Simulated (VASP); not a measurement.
## Zn (Zinc) with PBEsol: from relaxation to properties

What structure does Zn (Zinc) take at this level, and what are its properties? The steps: full relaxation (PBEsol), second relaxation, single point with fields (PBEsol), band structure (PBEsol), density of states (PBEsol), volume scan with PBEsol, fit for PBEsol and relaxing the atoms (PBEsol) with a changed input. The start is a cell from a database of measured crystal structures.

Main program and level: VASP 6.6.1; PBEsol; plane waves and PAW (Zn).

## 1. Set-up

Before any relaxation, the start is as follows. Symmetry: P6_3/mmc, No. 194, hexagonal system. The conventional cell has a = 2.665 Å, b = 2.665 Å, c = 4.947 Å, α = 90.00°, β = 90.00°, γ = 120.00°. Nearest to Zn lie 12 Zn at 2.66 to 2.91 Å.

Coordinates:

```
Zn
1.0
     2.66480    0.00000    0.00000
    -1.33240    2.30778    0.00000
     0.00000    0.00000    4.94670
Zn
2
Direct
  0.33333 0.66667 0.25000
  0.66667 0.33333 0.75000
```

## 2. Full relaxation (PBEsol)

The start need not lie at this functional's minimum. ISIF = 3 frees volume, shape and positions, and EDIFFG sets the threshold on forces and stress at which the search stops. PBEsol restores the gradient expansion of exchange and is tuned for the cells of solids.

File INCAR:

```
SYSTEM = Zn
PREC = Accurate
ENCUT = 400
EDIFF = 1E-06
NELM = 100
ISMEAR = 1
SIGMA = 0.2
LREAL = .FALSE.
ALGO = Normal
GGA = PS
NBANDS = 18
LORBIT = 11
LWAVE = .FALSE.
LCHARG = .FALSE.
KPAR = 2
IBRION = 2
NSW = 60
ISIF = 3
EDIFFG = -0.01
```

File POSCAR:

```
Zn
1.0
    2.6648000000      0.0000000000      0.0000000000
   -1.3324000000      2.3077844960      0.0000000000
    0.0000000000      0.0000000000      4.9467000000
Zn
2
Direct
    0.3333333333      0.6666666667      0.2500000000
    0.6666666667      0.3333333333      0.7500000000
```

File KPOINTS:

```
Automatic mesh
0
Gamma
8 8 4
0 0 0
```

PAW data sets: Zn (PBE family, release 64).

Run with:

```sh
$ mpirun -np 2 vasp_std
```

The program printed:

```text
[banner, memory and clock lines left out]
running    2 mpi-ranks, on    1 nodes
 distrk:  each k-point on    1 cores,    2 groups
 distr:  one band on    1 cores,    1 groups

 POSCAR found type information on POSCAR Zn
 POSCAR found :  1 types and       2 ions
|                                                                             |
|               ----> ADVICE to this user running VASP <----                  |
|                                                                             |
|     You enforced a specific xc type in the INCAR file but a different       |
|     [... a line on the potential file left out ...]
|     I HOPE YOU KNOW WHAT YOU ARE DOING!                                     |
|                                                                             |

 LDA part: xc-table for (Slater+PW92), standard interpolation
 POSCAR, INCAR and KPOINTS ok, starting setup
 FFT: planning ... GRIDC
 FFT: planning ... GRID_SOFT
 FFT: planning ... GRID
 WAVECAR not read
 entering main loop
       N       E                     dE             d eps       ncg     rms          rms(c)
DAV:   1     0.934553453055E+02    0.93455E+02   -0.10613E+04  1128   0.176E+03
DAV:   2     0.322320432351E-01   -0.93423E+02   -0.91282E+02  1082   0.265E+02
DAV:   3    -0.338598127879E+01   -0.34182E+01   -0.34046E+01  1234   0.595E+01
DAV:   4    -0.340123805509E+01   -0.15257E-01   -0.15254E-01  1214   0.409E+00
DAV:   5    -0.340125822728E+01   -0.20172E-04   -0.20172E-04  1194   0.128E-01    0.413E+00
DAV:   6    -0.312968195613E+01    0.27158E+00   -0.11928E+00  1166   0.232E+01    0.303E+00
DAV:   7    -0.311628570879E+01    0.13396E-01   -0.40348E-02  1372   0.352E+00    0.159E+00
DAV:   8    -0.310941275943E+01    0.68729E-02   -0.22591E-03  1480   0.703E-01    0.528E-02
DAV:   9    -0.310937905002E+01    0.33709E-04   -0.27377E-04  1438   0.224E-01    0.360E-02
DAV:  10    -0.310938327147E+01   -0.42215E-05   -0.22577E-05  1138   0.443E-02    0.265E-03
DAV:  11    -0.310938309059E+01    0.18088E-06   -0.40764E-07   668   0.110E-02
   1 F= -.31093831E+01 E0= -.31088024E+01  d E =-.310938E+01
 curvature:   0.00 expect dE= 0.000E+00 dE for cont linesearch  0.000E+00
 trial: gam= 0.00000 g(F)=  0.112E-47 g(S)=  0.826E-01 ort = 0.000E+00 (trialstep = 0.100E+01)
 search vector abs. value=  0.826E-01
 bond charge predicted
       N       E                     dE             d eps       ncg     rms          rms(c)
DAV:   1    -0.541463423265E+01   -0.23053E+01   -0.20057E+01  1154   0.799E+01    0.111E+01
DAV:   2    -0.344949938597E+01    0.19651E+01   -0.87822E+00  1150   0.686E+01    0.327E+00
DAV:   3    -0.323762508038E+01    0.21187E+00   -0.50152E-01  1152   0.131E+01    0.184E+00
DAV:   4    -0.315938153905E+01    0.78244E-01   -0.23392E-02  1250   0.227E+00    0.407E-01
DAV:   5    -0.315706070495E+01    0.23208E-02   -0.45021E-03  1532   0.128E+00    0.657E-02
DAV:   6    -0.315714047971E+01   -0.79775E-04   -0.48707E-04  1122   0.196E-01    0.167E-02
DAV:   7    -0.315713780280E+01    0.26769E-05   -0.45901E-05  1146   0.122E-01    0.837E-03
DAV:   8    -0.315713693005E+01    0.87274E-06   -0.85948E-07   720   0.208E-02
   2 F= -.31571369E+01 E0= -.31569781E+01  d E =-.477538E-01
[... from here on, the cycles between the ionic steps are left out ...]
   3 F= -.31573523E+01 E0= -.31572679E+01  d E =-.479692E-01
   4 F= -.31758815E+01 E0= -.31752846E+01  d E =-.185293E-01
   5 F= -.31778901E+01 E0= -.31784536E+01  d E =-.205378E-01
   6 F= -.31979907E+01 E0= -.31984051E+01  d E =-.406384E-01
   7 F= -.31996948E+01 E0= -.31995734E+01  d E =-.423425E-01
   8 F= -.32020371E+01 E0= -.32020241E+01  d E =-.446849E-01
   9 F= -.32033251E+01 E0= -.32032114E+01  d E =-.128800E-02
  10 F= -.32058990E+01 E0= -.32057350E+01  d E =-.386187E-02
  11 F= -.32058742E+01 E0= -.32057101E+01  d E =-.383707E-02
  12 F= -.32058923E+01 E0= -.32057282E+01  d E =-.385522E-02
  13 F= -.32058982E+01 E0= -.32057340E+01  d E =-.386107E-02
 curvature:  -0.38 expect dE=-0.457E-04 dE for cont linesearch -0.184E-05
 ZBRENT: accuracy reached
 trial: gam= 0.00901 g(F)=  0.858E-49 g(S)=  0.120E-03 ort =-0.234E-03 (trialstep = 0.124E+01)
 search vector abs. value=  0.117E-03
 bond charge predicted
       N       E                     dE             d eps       ncg     rms          rms(c)
DAV:   1    -0.320719735239E+01   -0.12992E-02   -0.20594E-02  1216   0.173E+00    0.239E-01
DAV:   2    -0.320629468508E+01    0.90267E-03   -0.20982E-03  1310   0.954E-01    0.119E-01
DAV:   3    -0.320602680391E+01    0.26788E-03   -0.12924E-04  1436   0.203E-01    0.541E-02
DAV:   4    -0.320596510243E+01    0.61701E-04   -0.65166E-05  1516   0.140E-01    0.744E-03
DAV:   5    -0.320596606438E+01   -0.96195E-06   -0.10346E-05  1070   0.412E-02    0.258E-03
DAV:   6    -0.320596597776E+01    0.86621E-07   -0.83374E-07   554   0.170E-02
  14 F= -.32059660E+01 E0= -.32058084E+01  d E =-.677920E-04
 trial-energy change:   -0.000068  1 .order   -0.000071   -0.000147    0.000006
 step:   1.1964(harm=  1.1964)  dis= 0.00000  next Energy=    -3.205969 (dE=-0.708E-04)
 reached required accuracy - stopping structural energy minimisation
```

Run time: 20 s. Hardware: 2 MPI ranks of AMD EPYC 9R45, shared host; peak memory 0.23 GiB.

Lines that name or quote the potential files are left out of all logs, and their timing lines are given in words.

From OUTCAR (step 2):

```text
ion  position               nearest neighbor table
   1  0.333  0.667  0.250-   2 2.91   2 2.91   2 2.91   2 2.91   2 2.91   2 2.91
   2  0.667  0.333  0.750-   1 2.91   1 2.91   1 2.91   1 2.91   1 2.91   1 2.91

  LATTYP: Found a hexagonal cell.
 ALAT       =     2.6648000000
 C/A-ratio  =     1.8563119183

 Subroutine GETGRP returns: Found 24 space group operations
 (whereof 12 operations were pure point group operations)

The static configuration has the point symmetry D_3d.
 The point group associated with its full space group is D_6h.

 Found     30 irreducible k-points:

   k-points           NKPTS =     30   k-points in BZ     NKDIM =     30   number of bands    NBANDS=     18

   dimension x,y,z NGX =    18 NGY =   18 NGZ =   32
   dimension x,y,z NGXF=    36 NGYF=   36 NGZF=   64

   ENCUT  =  400.0 eV  29.40 Ry    5.42 a.u.   4.35  4.35  8.07*2*pi/ulx,y,z

   NELECT =      24.0000    total number of electrons

 k-points in reciprocal lattice and weights: Automatic mesh
   0.00000000  0.00000000  0.00000000       0.004
   0.12500000  0.00000000  0.00000000       0.023
   0.25000000  0.00000000  0.00000000       0.023
   0.37500000  0.00000000  0.00000000       0.023
   0.50000000  0.00000000  0.00000000       0.012
   0.12500000  0.12500000  0.00000000       0.023
   0.25000000  0.12500000  0.00000000       0.047
   0.37500000  0.12500000  0.00000000       0.047
   0.25000000  0.25000000  0.00000000       0.023
[...]
0.25000000  0.25000000  0.50000000       0.023
   0.37500000  0.25000000  0.50000000       0.023

 average (electrostatic) potential at core
       1 -36.2699       2 -36.2699

 E-fermi :   3.6313

 k-point     1 :       0.0000    0.0000    0.0000
  band No.  band energies     occupation
    ...
      9      -3.9812      2.00000
     10      -3.5861      2.00000
     11      -3.5861      2.00000
     12       0.1034      2.00000
     13       2.0072      2.00000
     14      19.8592      0.00000
     15      19.8593      0.00000
     16      21.7728      0.00000
     17      21.8359      0.00000
     18      22.1422      0.00000

 k-point     2 :       0.1250    0.0000    0.0000
  band No.  band energies     occupation
    ...
      9      -4.0329      2.00000
     10      -3.8097      2.00000
     11      -3.5696      2.00000
     12       0.8329      2.00000
     13       2.2591      2.00000
     14      15.0491      0.00000
     15      17.3864      0.00000
     16      19.6886      0.00000
     17      22.1385      0.00000
     18      22.2279      0.00000

 k-point     3 :       0.2500    0.0000    0.0000
  band No.  band energies     occupation
    ...
      9      -3.8877      2.00000
     10      -3.8299      2.00000
     11      -3.5449      2.00000
     12       2.6290      2.00000
     13       3.1295      2.00222
     14       9.5164      0.00000
     15      14.8764      0.00000
     16      16.9142      0.00000
     17      17.1656      0.00000
     18      18.2932      0.00000

  Total        0.0019236      0.0019236     -0.0020970      0.0000000     -0.0000000      0.0000000
  in kB        0.1104925      0.1104925     -0.1204526      0.0000000     -0.0000000      0.0000000
  external PRESSURE =       0.0335108 kB  Pullay stress =       0.0000000 kB

  energy-cutoff  :      400.00
  volume of cell :       27.89
      direct lattice vectors                 reciprocal lattice vectors
     2.683623683 -0.000000000  0.000000000     0.372630487  0.215138312 -0.000000000
    -1.341811842  2.324086284 -0.000000000     0.000000000  0.430276624 -0.000000000
    -0.000000000  0.000000000  4.472258630     0.000000000  0.000000000  0.223600664

 POSITION                                       TOTAL-FORCE (eV/Angst)
 -----------------------------------------------------------------------------------
     -0.00000      1.54939      1.11806         0.000000     -0.000000      0.000000
      1.34181      0.77470      3.35419        -0.000000      0.000000      0.000000
 -----------------------------------------------------------------------------------
    total drift:                               -0.000000      0.000000     -0.000000

  FREE ENERGIE OF THE ION-ELECTRON SYSTEM (eV)
  ---------------------------------------------------
  free  energy   TOTEN  =        -3.2059659778 eV

  energy  without entropy=       -3.2054932910  energy(sigma->0) =       -3.20580842

 reached required accuracy - stopping structural energy minimisation

 total charge
# of ion       s       p       d       tot
------------------------------------------
    1        0.596   0.501   9.726  10.824
    2        0.596   0.501   9.726  10.824
--------------------------------------------------
tot          1.192   1.002  19.453  21.647

[... 3 further parts left out ...]
```

The k-mesh is coarse for a metal. The PAW data sets were made with PBE, which is usual practice but a small mismatch for other functionals. After so large a change of volume the plane waves of the start cell no longer fit, so the final stress carries a basis-set error. The run keeps the 24 symmetry operations of its start, so it cannot find a distortion of lower symmetry.

The steps of the relaxation:

```
step  energy less that of the first step (eV)  largest force (eV/Å)  pressure (GPa)  volume (Å³)
   1                                   0.0000                0.0000           -5.41        30.42
   2                                  -0.0478                0.0000            0.33        28.21
   3                                  -0.0480                0.0000            0.94        28.06
   4                                  -0.0665                0.0000            0.51        27.81
   5                                  -0.0685                0.0000            4.15        26.94
   6                                  -0.0886                0.0000            1.65        27.47
   7                                  -0.0903                0.0000            2.50        27.21
   8                                  -0.0927                0.0000            2.20        27.32
   9                                  -0.0939                0.0000           -1.41        28.30
  10                                  -0.0965                0.0000            0.33        27.85
  11                                  -0.0965                0.0000           -0.03        27.90
  12                                  -0.0965                0.0000            0.00        27.88
  13                                  -0.0965                0.0000            0.06        27.86
  14                                  -0.0966                0.0000            0.00        27.89
```

```
conventional cell, symmetrised  before  after  change
                         a (Å)   2.665  2.684  +0.7 %
                         b (Å)   2.665  2.684  +0.7 %
                         c (Å)   4.947  4.472  -9.6 %
              volume (Å³/atom)   15.21  13.95  -8.3 %
```

The relaxed structure:

```xyz
2
Lattice="2.6836 0.0000 0.0000 -1.3418 2.3241 0.0000 0.0000 0.0000 4.4723" Properties=species:S:1:pos:R:3 pbc="T T T"
Zn    0.0000    1.5494    1.1181
Zn    1.3418    0.7747    3.3542
```

This step gave:

| Property | Result |
| --- | --- |
| electrons | 24 |
| bands | 18 |
| irreducible k-points | 30 |
| symmetry operations | 24 |
| free energy (TOTEN) | -3.206 eV |
| energy at zero smearing | -3.206 eV |
| Fermi energy | 3.631 eV |
| pressure | 0.003351 GPa |
| metallic, judged on the points sampled | yes |
| SCF cycles over all ionic steps | 95 |

It ends with forces that vanish by symmetry and a pressure of 0.00 GPa. The volume lies -8.3 % from that of the database's start, part of which can be the thermal and zero-point expansion of its experiment.

## Going back: too coarse a k mesh for zinc's shape

The run discussed here is shown in a later part, not in this one.

The cell relaxation of Zn at PBEsol with a starting volume of 13.95 Å³ an atom has an 8×8×5 mesh, and ends at c/a = 1.651, where about 1.86 is measured. Zinc's energy changes very little with c/a, and its unusually long axis comes from details of the Fermi surface. On a coarse mesh the sampling error is larger than that, and makes false minima. VASP doesn't warn of it.

Below, "first run" is the cell relaxation of Zn at PBEsol with a starting volume of 13.95 Å³ an atom, whose input and log are not printed here. The reruns start where that run ended, on denser meshes, with tighter thresholds and a higher cutoff for a clean stress. Each is started again from its own end until its cell changes by under 0.1 %. Changes from the first run's INCAR to the rerun's:

```diff
-ENCUT = 400
+ENCUT = 520
-EDIFF = 1E-06
+EDIFF = 1E-08
-KPAR = 2
+KPAR = 4
-NSW = 60
+NSW = 80
-EDIFFG = -0.01
+EDIFFG = -0.002
```

The rerun's KPOINTS:

```
Automatic mesh
0
Gamma
54 54 30
0 0 0
```

KPAR sets how the ranks divide the work, and VASP may round the number of bands up to suit it. Started by `mpirun -np 8 vasp_std`, the last run ends with:

```text
DAV:  12    -0.316974103092E+01    0.28722E-06   -0.17267E-08132438   0.260E-03    0.528E-04
DAV:  13    -0.316974104687E+01   -0.15948E-07   -0.77829E-09 84402   0.143E-03    0.594E-05
DAV:  14    -0.316974104729E+01   -0.41609E-09   -0.15945E-09 82268   0.383E-04
   1 F= -.31697410E+01 E0= -.31697806E+01  d E =-.316974E+01
 curvature:   0.00 expect dE= 0.000E+00 dE for cont linesearch  0.000E+00
 trial: gam= 0.00000 g(F)=  0.183E-46 g(S)=  0.297E-06 ort = 0.000E+00 (trialstep = 0.100E+01)
 search vector abs. value=  0.297E-06
 reached required accuracy - stopping structural energy minimisation
```

The runs side by side:

| run | ENCUT (eV) | k mesh | lattice constant a (Å) | lattice constant c (Å) | c/a | wall time |
| --- | --- | --- | --- | --- | --- | --- |
| first run | 400 | 8×8×5 | 2.690 | 4.441 | 1.651 | 4.2 s on 2 ranks |
| the same again | 400 | 8×8×5 | 2.690 | 4.441 | 1.651 | 6.5 s on 2 ranks |
| test | 520 | 20×20×12 | 2.640 | 4.669 | 1.769 | 5.7 min on 2 ranks, 2 runs |
| test | 520 | 26×26×14 | 2.630 | 4.721 | 1.795 | 8.7 min on 2 ranks, 2 runs |
| test | 520 | 30×30×16 | 2.606 | 4.851 | 1.861 | 9.2 min on 4 ranks, 3 runs |
| test | 520 | 36×36×20 | 2.610 | 4.830 | 1.851 | 21 min on 4 ranks, 3 runs |
| test | 520 | 46×46×24 | 2.615 | 4.799 | 1.835 | 17 min on 8 ranks, 3 runs |
| rerun | 520 | 54×54×30 | 2.613 | 4.811 | 1.841 | 52 min on 8 ranks, 3 runs |

The last three rows agree within 0.031 Å and 0.016 in c/a, so the tabulated values have converged to about that. The first run was on 2 MPI ranks of AMD EPYC 9R45 (Zen 5), shared host. The later ones used another build of VASP 6.6.1, on AMD EPYC (Zen 3, Zen 4 and Zen 5) in virtual machines on shared hosts, so their times compare only roughly.

The lattice constant a goes from 2.690 to 2.613 Å (-2.9 %), the lattice constant c goes from 4.441 to 4.811 Å (+8.3 %) and c/a goes from 1.651 to 1.841 (+11.5 %). The short axis came from the settings, and isn't this functional's prediction for zinc. Other numbers and conclusions above that rest on the first settings weren't redone in this section, and may shift too.

(Part 1 of 4 ends here.)

[Lines on the potential files, build, host, timing and source positions are cut from VASP's logs without a mark.]

[Logs are printed without paths, hosts, clocks, repeated set-up lines and the standing remarks that a program may print on its own settings, such as how far it seeks lower states.]

[Hosts, paths, dates, database ids (printed as entryN), source tags and the programs' standing remarks are cut or masked in the printed files.]

[In band tables of VASP the shares of atoms and orbitals are scaled to a sum of 1 inside the atoms' spheres.]
